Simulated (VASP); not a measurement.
# BaZnPF: formation energy of a vacancy on the Zn site, part 3 of 10

How easily does a vacancy on the Zn site form in BaZnPF? The host is relaxed first, then a supercell is run with and without the defect. The start is a cell from a database of measured crystal structures.

VASP 6.6.1, plane waves and PAW; the level of theory is named at each step.

So far. Step 2 (The host at zero pressure): The run ended after 5 ionic steps, 0.029 eV below its first step, once forces and stress met EDIFFG = -0.02. The relaxed cell has a = 4.189, c = 9.555 Å (conventional setting).

### 3. Screening in the host (continued)

Level of this step: PBE; plane waves and PAW (Ba_sv, Zn, P, F) (VASP).

Parts of OUTCAR (step 3):

```text
  LATTYP: Found a simple tetragonal cell.
 ALAT       =     4.1894091261
 C/A-ratio  =     2.2807482554

 Found     12 irreducible k-points:

   dimension x,y,z NGX =    28 NGY =   28 NGZ =   64
   dimension x,y,z NGXF=    56 NGYF=   56 NGZF=  128

   ENCUT  =  400.0 eV  29.40 Ry    5.42 a.u.   6.83  6.83 15.58*2*pi/ulx,y,z

   NELECT =      68.0000    total number of electrons

  Total       -2.3646403     -2.3646403     -2.2349465      0.0000000      0.0000000     -0.0000000
  in kB      -22.5912364    -22.5912364    -21.3521706      0.0000000      0.0000000     -0.0000000
  external PRESSURE =     -22.1782145 kB  Pullay stress =       0.0000000 kB

  energy-cutoff  :      400.00
  volume of cell :      167.70
      direct lattice vectors                 reciprocal lattice vectors
     4.189409126  0.000000000  0.000000000     0.238697146  0.000000000  0.000000000
     0.000000000  4.189409126  0.000000000     0.000000000  0.238697146  0.000000000
     0.000000000  0.000000000  9.554987555     0.000000000  0.000000000  0.104657384

 POSITION                                       TOTAL-FORCE (eV/Angst)
 -----------------------------------------------------------------------------------
      0.00000      2.09470      6.40279        -0.000000      0.000000     -0.006649
      2.09470      0.00000      3.15220        -0.000000      0.000000      0.006649
      0.00000      0.00000      0.00000        -0.000000     -0.000000     -0.000000
      2.09470      2.09470      0.00000         0.000000      0.000000     -0.000000
      2.09470      0.00000      8.14464        -0.000000     -0.000000      0.018211
      0.00000      2.09470      1.41034        -0.000000      0.000000     -0.018211
      0.00000      0.00000      4.77749        -0.000000      0.000000     -0.000000
      2.09470      2.09470      4.77749        -0.000000      0.000000     -0.000000
 -----------------------------------------------------------------------------------
    total drift:                                0.000000      0.000000      0.000000

 MACROSCOPIC STATIC DIELECTRIC TENSOR (including local field effects in DFT)
 ------------------------------------------------------
           9.652243     0.000000     0.000000
           0.000000     9.652243     0.000000
           0.000000     0.000000     4.747817
 ------------------------------------------------------

 PIEZOELECTRIC TENSOR (including local field effects)  for field in x, y, z        (C/m^2)
          XX          YY          ZZ          XY          YZ          ZX
  --------------------------------------------------------------------------------
  x     0.00000     0.00000     0.00000     0.00000     0.00000     0.00000
  y     0.00000     0.00000     0.00000     0.00000     0.00000     0.00000
  z     0.00000     0.00000     0.00000     0.00000     0.00000     0.00000

 BORN EFFECTIVE CHARGES (including local field effects) (in |e|, cummulative output)
 ---------------------------------------------------------------------------------
 ion    1
    1     2.83323     0.00000     0.00000
    2     0.00000     2.83323     0.00000
    3     0.00000     0.00000     3.65012
 ion    2
    1     2.83323     0.00000    -0.00000
    2     0.00000     2.83323     0.00000
    3     0.00000     0.00000     3.65012
 ion    3
    1     2.49793     0.00000     0.00000
    2     0.00000     2.49793     0.00000
    3     0.00000     0.00000     0.45900
 ion    4
    1     2.49793     0.00000     0.00000
    2     0.00000     2.49793     0.00000
    3     0.00000     0.00000     0.45900
 ion    5
    1    -4.06429     0.00000     0.00000
    2     0.00000    -4.06429     0.00000
    3     0.00000     0.00000    -1.51646
 ion    6
    1    -4.06429     0.00000     0.00000
    2     0.00000    -4.06429    -0.00000
    3     0.00000     0.00000    -1.51646
 ion    7
    1    -1.26687     0.00000     0.00000
    2     0.00000    -1.26687     0.00000
    3     0.00000     0.00000    -2.59266
 ion    8
    1    -1.26687     0.00000     0.00000
    2     0.00000    -1.26687     0.00000
    3     0.00000     0.00000    -2.59266

 Eigenvectors and eigenvalues of the dynamical matrix
 ----------------------------------------------------

   1 f  =    9.152771 THz    57.508557 2PiTHz  305.303582 cm-1    37.852803 meV
             X         Y         Z           dx          dy          dz
      0.000000  2.094705  6.402790     0.000000    0.000000   -0.128611
      2.094705  0.000000  3.152198    -0.000000   -0.000000   -0.128611
      0.000000  0.000000  0.000000    -0.000000    0.000000    0.271339
      2.094705  2.094705  0.000000    -0.000000    0.000000    0.271339
      2.094705  0.000000  8.144643     0.000000   -0.000000   -0.467785
      0.000000  2.094705  1.410345     0.000000   -0.000000   -0.467785
      0.000000  0.000000  4.777494     0.000000   -0.000000    0.437048
      2.094705  2.094705  4.777494    -0.000000    0.000000    0.437048

   2 f  =    8.024045 THz    50.416563 2PiTHz  267.653337 cm-1    33.184769 meV
             X         Y         Z           dx          dy          dz
      0.000000  2.094705  6.402790    -0.000000   -0.000000   -0.084158
      2.094705  0.000000  3.152198     0.000000    0.000000    0.084158
      0.000000  0.000000  0.000000     0.000000    0.000000    0.000000
      2.094705  2.094705  0.000000    -0.000000    0.000000    0.000000
[...]
X         Y         Z           dx          dy          dz
      0.000000  2.094705  6.402790    -0.000000   -0.000000   -0.120152
      2.094705  0.000000  3.152198    -0.000000   -0.000000   -0.120152
      0.000000  0.000000  0.000000     0.000000    0.000000   -0.331357
      2.094705  2.094705  0.000000     0.000000    0.000000   -0.331357
      2.094705  0.000000  8.144643    -0.000000   -0.000000    0.325902
      0.000000  2.094705  1.410345    -0.000000   -0.000000    0.325902
      0.000000  0.000000  4.777494     0.000000    0.000000    0.519186
      2.094705  2.094705  4.777494     0.000000    0.000000    0.519186

   6 f  =    5.896535 THz    37.049020 2PiTHz  196.687226 cm-1    24.386097 meV
             X         Y         Z           dx          dy          dz
      0.000000  2.094705  6.402790     0.000000   -0.000000    0.000000
      2.094705  0.000000  3.152198     0.000000   -0.000000    0.000000
      0.000000  0.000000  0.000000    -0.000000    0.000000    0.036073
      2.094705  2.094705  0.000000    -0.000000    0.000000   -0.036073
      2.094705  0.000000  8.144643     0.000000   -0.000000    0.000000
      0.000000  2.094705  1.410345     0.000000   -0.000000    0.000000
      0.000000  0.000000  4.777494    -0.000000    0.000000    0.706186
      2.094705  2.094705  4.777494    -0.000000    0.000000   -0.706186

   7 f  =    5.843573 THz    36.716253 2PiTHz  194.920620 cm-1    24.167066 meV
             X         Y         Z           dx          dy          dz
      0.000000  2.094705  6.402790     0.086482   -0.223042   -0.000000
      2.094705  0.000000  3.152198     0.086482   -0.223042   -0.000000
      0.000000  0.000000  0.000000    -0.009794    0.025259   -0.000000
      2.094705  2.094705  0.000000    -0.009794    0.025259    0.000000
      2.094705  0.000000  8.144643     0.021234   -0.054764    0.000000
      0.000000  2.094705  1.410345     0.021234   -0.054764    0.000000
      0.000000  0.000000  4.777494    -0.239417    0.617470   -0.000000
      2.094705  2.094705  4.777494    -0.239417    0.617470    0.000000

   8 f  =    5.843573 THz    36.716253 2PiTHz  194.920620 cm-1    24.167066 meV
             X         Y         Z           dx          dy          dz
      0.000000  2.094705  6.402790    -0.223042   -0.086482    0.000000
      2.094705  0.000000  3.152198    -0.223042   -0.086482   -0.000000
      0.000000  0.000000  0.000000     0.025259    0.009794    0.000000
      2.094705  2.094705  0.000000     0.025259    0.009794    0.000000
      2.094705  0.000000  8.144643    -0.054764   -0.021234    0.000000
      0.000000  2.094705  1.410345    -0.054764   -0.021234   -0.000000
      0.000000  0.000000  4.777494     0.617470    0.239417   -0.000000
      2.094705  2.094705  4.777494     0.617470    0.239417    0.000000

   9 f  =    5.561196 THz    34.942022 2PiTHz  185.501516 cm-1    22.999246 meV
             X         Y         Z           dx          dy          dz
      0.000000  2.094705  6.402790     0.020524    0.071181    0.000000
      2.094705  0.000000  3.152198    -0.020524   -0.071181   -0.000000
      0.000000  0.000000  0.000000     0.133427   -0.462754    0.000000
      2.094705  2.094705  0.000000    -0.133427    0.462754    0.000000
      2.094705  0.000000  8.144643    -0.141905   -0.492159    0.000000
      0.000000  2.094705  1.410345     0.141905    0.492159   -0.000000
      0.000000  0.000000  4.777494    -0.004020    0.013943    0.000000
      2.094705  2.094705  4.777494     0.004020   -0.013943    0.000000

  10 f  =    5.561196 THz    34.942022 2PiTHz  185.501516 cm-1    22.999246 meV
             X         Y         Z           dx          dy          dz
      0.000000  2.094705  6.402790    -0.071181    0.020524    0.000000
      2.094705  0.000000  3.152198     0.071181   -0.020524   -0.000000
      0.000000  0.000000  0.000000    -0.462754   -0.133427   -0.000000
      2.094705  2.094705  0.000000     0.462754    0.133427    0.000000
      2.094705  0.000000  8.144643     0.492159   -0.141905    0.000000
      0.000000  2.094705  1.410345    -0.492159    0.141905   -0.000000
      0.000000  0.000000  4.777494     0.013943    0.004020    0.000000
      2.094705  2.094705  4.777494    -0.013943   -0.004020    0.000000

  11 f  =    5.327244 THz    33.472062 2PiTHz  177.697738 cm-1    22.031702 meV
             X         Y         Z           dx          dy          dz
      0.000000  2.094705  6.402790     0.063843   -0.076543   -0.000000
      2.094705  0.000000  3.152198     0.063843   -0.076543    0.000000
      0.000000  0.000000  0.000000     0.195815   -0.234769    0.000000
      2.094705  2.094705  0.000000     0.195815   -0.234769   -0.000000
    [... 145 further lines ...]
      0.000000  0.000000  4.777494     0.012296    0.196327    0.000000
      2.094705  2.094705  4.777494     0.012296    0.196327    0.000000

 MACROSCOPIC STATIC DIELECTRIC TENSOR IONIC CONTRIBUTION
 ------------------------------------------------------
          14.404734     0.000000     0.000000
           0.000000    14.404734    -0.000000
           0.000000    -0.000000     9.605332
 ------------------------------------------------------

 ELASTIC MODULI CONTR FROM IONIC RELAXATION (kBar)
 Direction    XX          YY          ZZ          XY          YZ          ZX
 --------------------------------------------------------------------------------
 XX        -112.5780     -4.2178    -87.7665      0.0000     -0.0000     -0.0000
 YY          -4.2178   -112.5780    -87.7665      0.0000      0.0000     -0.0000
 ZZ         -87.7665    -87.7665   -134.8553      0.0000      0.0000     -0.0000
 XY           0.0000      0.0000      0.0000      0.0000      0.0000      0.0000
 YZ          -0.0000      0.0000      0.0000      0.0000    -56.7706     -0.0000
 ZX          -0.0000     -0.0000     -0.0000      0.0000     -0.0000    -56.3194
 --------------------------------------------------------------------------------

 PIEZOELECTRIC TENSOR IONIC CONTR  for field in x, y, z        (C/m^2)
          XX          YY          ZZ          XY          YZ          ZX
  --------------------------------------------------------------------------------
  x     0.00000     0.00000     0.00000     0.00000    -0.00000     0.00000
  y    -0.00000    -0.00000    -0.00000     0.00000     0.00000    -0.00000
  z     0.00000    -0.00000     0.00000     0.00000    -0.00000     0.00000

[... 3 parts as in an earlier step ...]

[... 3 further parts left out ...]
```

Energies printed during the response cycles are not total energies of the cell. With a direct gap this small, the dielectric response converges slowly with the mesh, so tensor and charges are uncertain; a mesh that holds the point of the least gap tends to give too large a tensor.

Numbers from this step:

```yaml
pressure_of_the_cell: -2.218 GPa
largest_force_of_the_cell: 0.01821 eV/Å
gap_on_the_k_mesh: 0.4152 eV
least_direct_gap_on_the_k_mesh: 0.4152 eV
```

Electronic dielectric tensor with local fields:

```
9.65 0.00 0.00
0.00 9.65 0.00
0.00 0.00 4.75
```

Ionic part of the static dielectric tensor:

```
14.40  0.00  0.00
 0.00 14.40  0.00
 0.00  0.00  9.61
```

Born effective charge (e), principal values of the symmetric part by kind of site:

| atom | atoms with these values | low | middle | high | mean |
| --- | --- | --- | --- | --- | --- |
| Ba1 | 2 | 2.83 | 2.83 | 3.65 | 3.11 |
| Zn3 | 2 | 0.46 | 2.50 | 2.50 | 1.82 |
| P5 | 2 | -4.06 | -4.06 | -1.52 | -3.22 |
| F7 | 2 | -2.59 | -1.27 | -1.27 | -1.71 |

In full for Zn3:

```
2.50 0.00 0.00
0.00 2.50 0.00
0.00 0.00 0.46
```

Infrared lines, with heights relative to the strongest:

| position (cm⁻¹) | lines merged | squared mode dipole, relative |
| --- | --- | --- |
| 67 | 2 | 0.4 |
| 72 | 2 | 0.0 |
| 93 | 1 | 4.9 |
| 95 | 2 | 0.0 |
| 125 | 1 | 0.0 |
| 139 | 1 | 0.0 |
| 178 | 2 | 100 |
| 186 | 2 | 0.0 |
| 195 | 2 | 11 |
| 197 | 1 | 0.0 |
| 225 | 1 | 30 |
| 262 | 2 | 0.0 |
| 268 | 1 | 0.0 |
| 305 | 1 | 3.6 |

The electrons screen with a mean of 8.02 and the ions add 12.80; the sum enters the correction.

Measured cost of this study's runs, whether or not they are used above (VASP), all on 4 MPI ranks of Intel Xeon Platinum 8488C (Sapphire Rapids), shared host:

| run | level | formula | atoms | charge | k-mesh | cutoff | wall time |
| --- | --- | --- | --- | --- | --- | --- | --- |
| cell relaxation | PBE | BaZnPF | 8 | 0 | 5×5×2 | 520 eV | 49 s |
| DFPT phonons and dielectric response | PBE | BaZnPF | 8 | 0 | 5×5×3 | 400 eV | 8.8 min |
| SCF | PBE | BaZnPF | 32 | 0 | 2×2×1 | 400 eV | 43 s |
| cell relaxation | PBE | Zn | 2 | 0 | 11×11×6 | 400 eV | 17 s |
| relaxation of atoms | PBE | Ba8Zn7P8F8 | 31 | 0 | 2×2×1 | 400 eV | 4.2 min |
| relaxation of atoms | PBE, spin-polarised | Ba8Zn7P8F8 | 31 | 0 | 2×2×1 | 400 eV | 1.9 min |
| relaxation of atoms | PBE | Ba8Zn7P8F8 | 31 | +2 | 2×2×1 | 400 eV | 4.6 min |
| relaxation of atoms | PBE, spin-polarised | Ba8Zn7P8F8 | 31 | +2 | 2×2×1 | 400 eV | 3.5 min |
| relaxation of atoms | PBE | Ba8Zn7P8F8 | 31 | -2 | 2×2×1 | 400 eV | 4.9 min |

### Going back: too coarse a k mesh for the dielectric tensor

The dielectric tensor of the dielectric run of BaZnPF at PBE comes from a 5×5×3 mesh. It converges far more slowly with the k mesh than the energy does, because the transitions with the least energy weigh most and often lie in a small part of the zone. VASP doesn't warn of that, so only denser meshes can show it.

The rerun has a denser mesh (without the modes, to save time). Changes to INCAR:

```diff
-IBRION = 8
-NSW = 1
```

KPOINTS:

```
Automatic mesh
0
Gamma
15 15 9
0 0 0
```

VASP rounds the bands to 44 for these ranks. The runs side by side:

| run | k mesh | ε∞ xx | Born charge xx of the first Ba (e) | Born charge xx of the first Zn (e) | Born charge xx of the first P (e) | wall time |
| --- | --- | --- | --- | --- | --- | --- |
| first run | 5×5×3 | 9.652 | 2.833 | 2.498 | -4.064 | 8.8 min |
| the same again | 5×5×3 | 9.652 | 2.833 | 2.498 | -4.064 | 3.2 min |
| test | 8×8×5 | 8.470 | 2.698 | 2.351 | -3.687 | 3 min |
| test | 10×10×6 | 8.304 | 2.683 | 2.337 | -3.648 | 5.1 min |
| rerun | 15×15×9 | 8.242 | 2.678 | 2.333 | -3.636 | 10 min |

The last step of the series changes these results by at most 0.063 in ε∞ and 0.012 e, which is about how well the rerun is converged in this setting. The first run was on 4 MPI ranks of Intel Xeon Platinum 8488C (Sapphire Rapids), shared host. The new runs used another build of VASP 6.6.1, on 16 MPI ranks of AMD EPYC (Zen 5) in a virtual machine, shared host.

ε∞ xx goes from 9.652 to 8.242 (-14.6 %), the Born charge xx of the first Ba goes from 2.833 to 2.678 e (-5.5 %) and the Born charge xx of the first Zn goes from 2.498 to 2.333 e (-6.6 %). The new values replace the first ones. The other numbers above are still those of the first settings.

[end of part 3 of 10]

[Lines on the potential files, build, host, timing and source positions are cut from VASP's logs without a mark.]

[Logs are printed without paths, hosts, clocks, repeated set-up lines and the standing remarks that a program may print on its own settings, such as how far it seeks lower states.]

[Hosts, paths, dates, database ids (printed as entryN), source tags and the programs' standing remarks are cut or masked in the printed files.]

[In band tables of VASP the shares of atoms and orbitals are scaled to a sum of 1 inside the atoms' spheres.]

[Runs that stopped without an error message from VASP are left out.]
